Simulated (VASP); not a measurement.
The system is C.

```
C
1.0
     2.45712    0.00000    0.00000
    -1.22856    2.12793    0.00000
     0.00000    0.00000    6.22946
C
4
Direct
  0.00000 0.00000 0.75000
  0.00000 0.00000 0.25000
  0.33333 0.66667 0.75000
  0.66667 0.33333 0.25000
```

* Program: VASP 6.6.1
* Task: relaxation of cell and atoms
* Functional: PBE
* Dispersion: D3(BJ)
* Potentials or basis: VASP PAW PBE potentials, recommended
* Cutoff: 350 eV
* k mesh: 15 × 15 × 6
* Occupations: gaussian, width 0.02 eV
* Spin: no spin polarisation

At the start: pressure -2.3 GPa; volume 8.14 Å³/atom.

How do energy, volume and symmetry change on relaxing?

After 5 steps the energy has fallen by 3.2 meV/atom and the volume is 7.91 Å³/atom (-2.9 %); space group P6_3/mmc (No. 194).

Step by step:
| step | energy change (eV) | largest force (eV/Å) | pressure (GPa) | volume (Å³) |
| --- | --- | --- | --- | --- |
| 1 | 0.0000 | 0.0000 | -2.26 | 32.57 |
| 2 | -0.0063 | 0.0000 | 1.52 | 32.03 |
| 3 | -0.0064 | 0.0000 | 2.10 | 31.95 |
| 4 | -0.0097 | 0.0000 | 1.46 | 31.85 |
| 5 | -0.0127 | 0.0000 | 0.01 | 31.63 |

Final structure:
```cif
data_structure
_symmetry_space_group_name_H-M 'P 1'
_symmetry_Int_Tables_number 1
_cell_length_a 2.4559
_cell_length_b 2.4559
_cell_length_c 6.0555
_cell_angle_alpha 90.000
_cell_angle_beta 90.000
_cell_angle_gamma 120.000
_cell_volume 31.63
loop_
_atom_site_label
_atom_site_type_symbol
_atom_site_fract_x
_atom_site_fract_y
_atom_site_fract_z
_atom_site_occupancy
C1 C 0.00000 0.00000 0.75000 1
C2 C 0.00000 0.00000 0.25000 1
C3 C 0.33333 0.66667 0.75000 1
C4 C 0.66667 0.33333 0.25000 1
```

Time and hardware: the PBE+D3(BJ) cell relaxation behind this (4 atoms in its input) needed 8.5 s of wall time on 4 MPI ranks of Intel Xeon 6975P-C (Granite Rapids). Command: `mpirun -np 4 vasp_std > vasp.out`. The host was shared with other jobs.

A closer look at the VASP input:

There is a fault in the input of the VASP run above. ENCUT = 350 eV lies below the default cutoff (ENMAX) of the C potential. An incomplete basis shows most in the stress, where it acts as a false pressure (Pulay stress), and so also in a relaxed cell. The usual choice for stresses is about 1.3 times the largest ENMAX.

The run was repeated with this line in the INCAR, all else as before:

```
ENCUT = 520
```

|  | first run | second run |
| --- | --- | --- |
| relaxed volume per atom (Å³) | 7.91 | 8.80 |
| relaxed length of the first cell vector (Å) | 2.456 | 2.466 |
| relaxed length of the third cell vector (Å) | 6.055 | 6.681 |

With the change the relaxed volume per atom grows by 0.89 Å³ (11 %). As far as this setting goes, the second run's values are the better ones. But the second run ends far from its input cell, whose plane waves it kept, so it should be relaxed again from there. The other settings and the input cell are as before, and weren't tested.

Both runs used VASP 6.6.1, the later one in a build with local bug fixes that don't change this comparison. The second took 112 s on one core of an Intel Xeon 6975P-C, on a shared host.
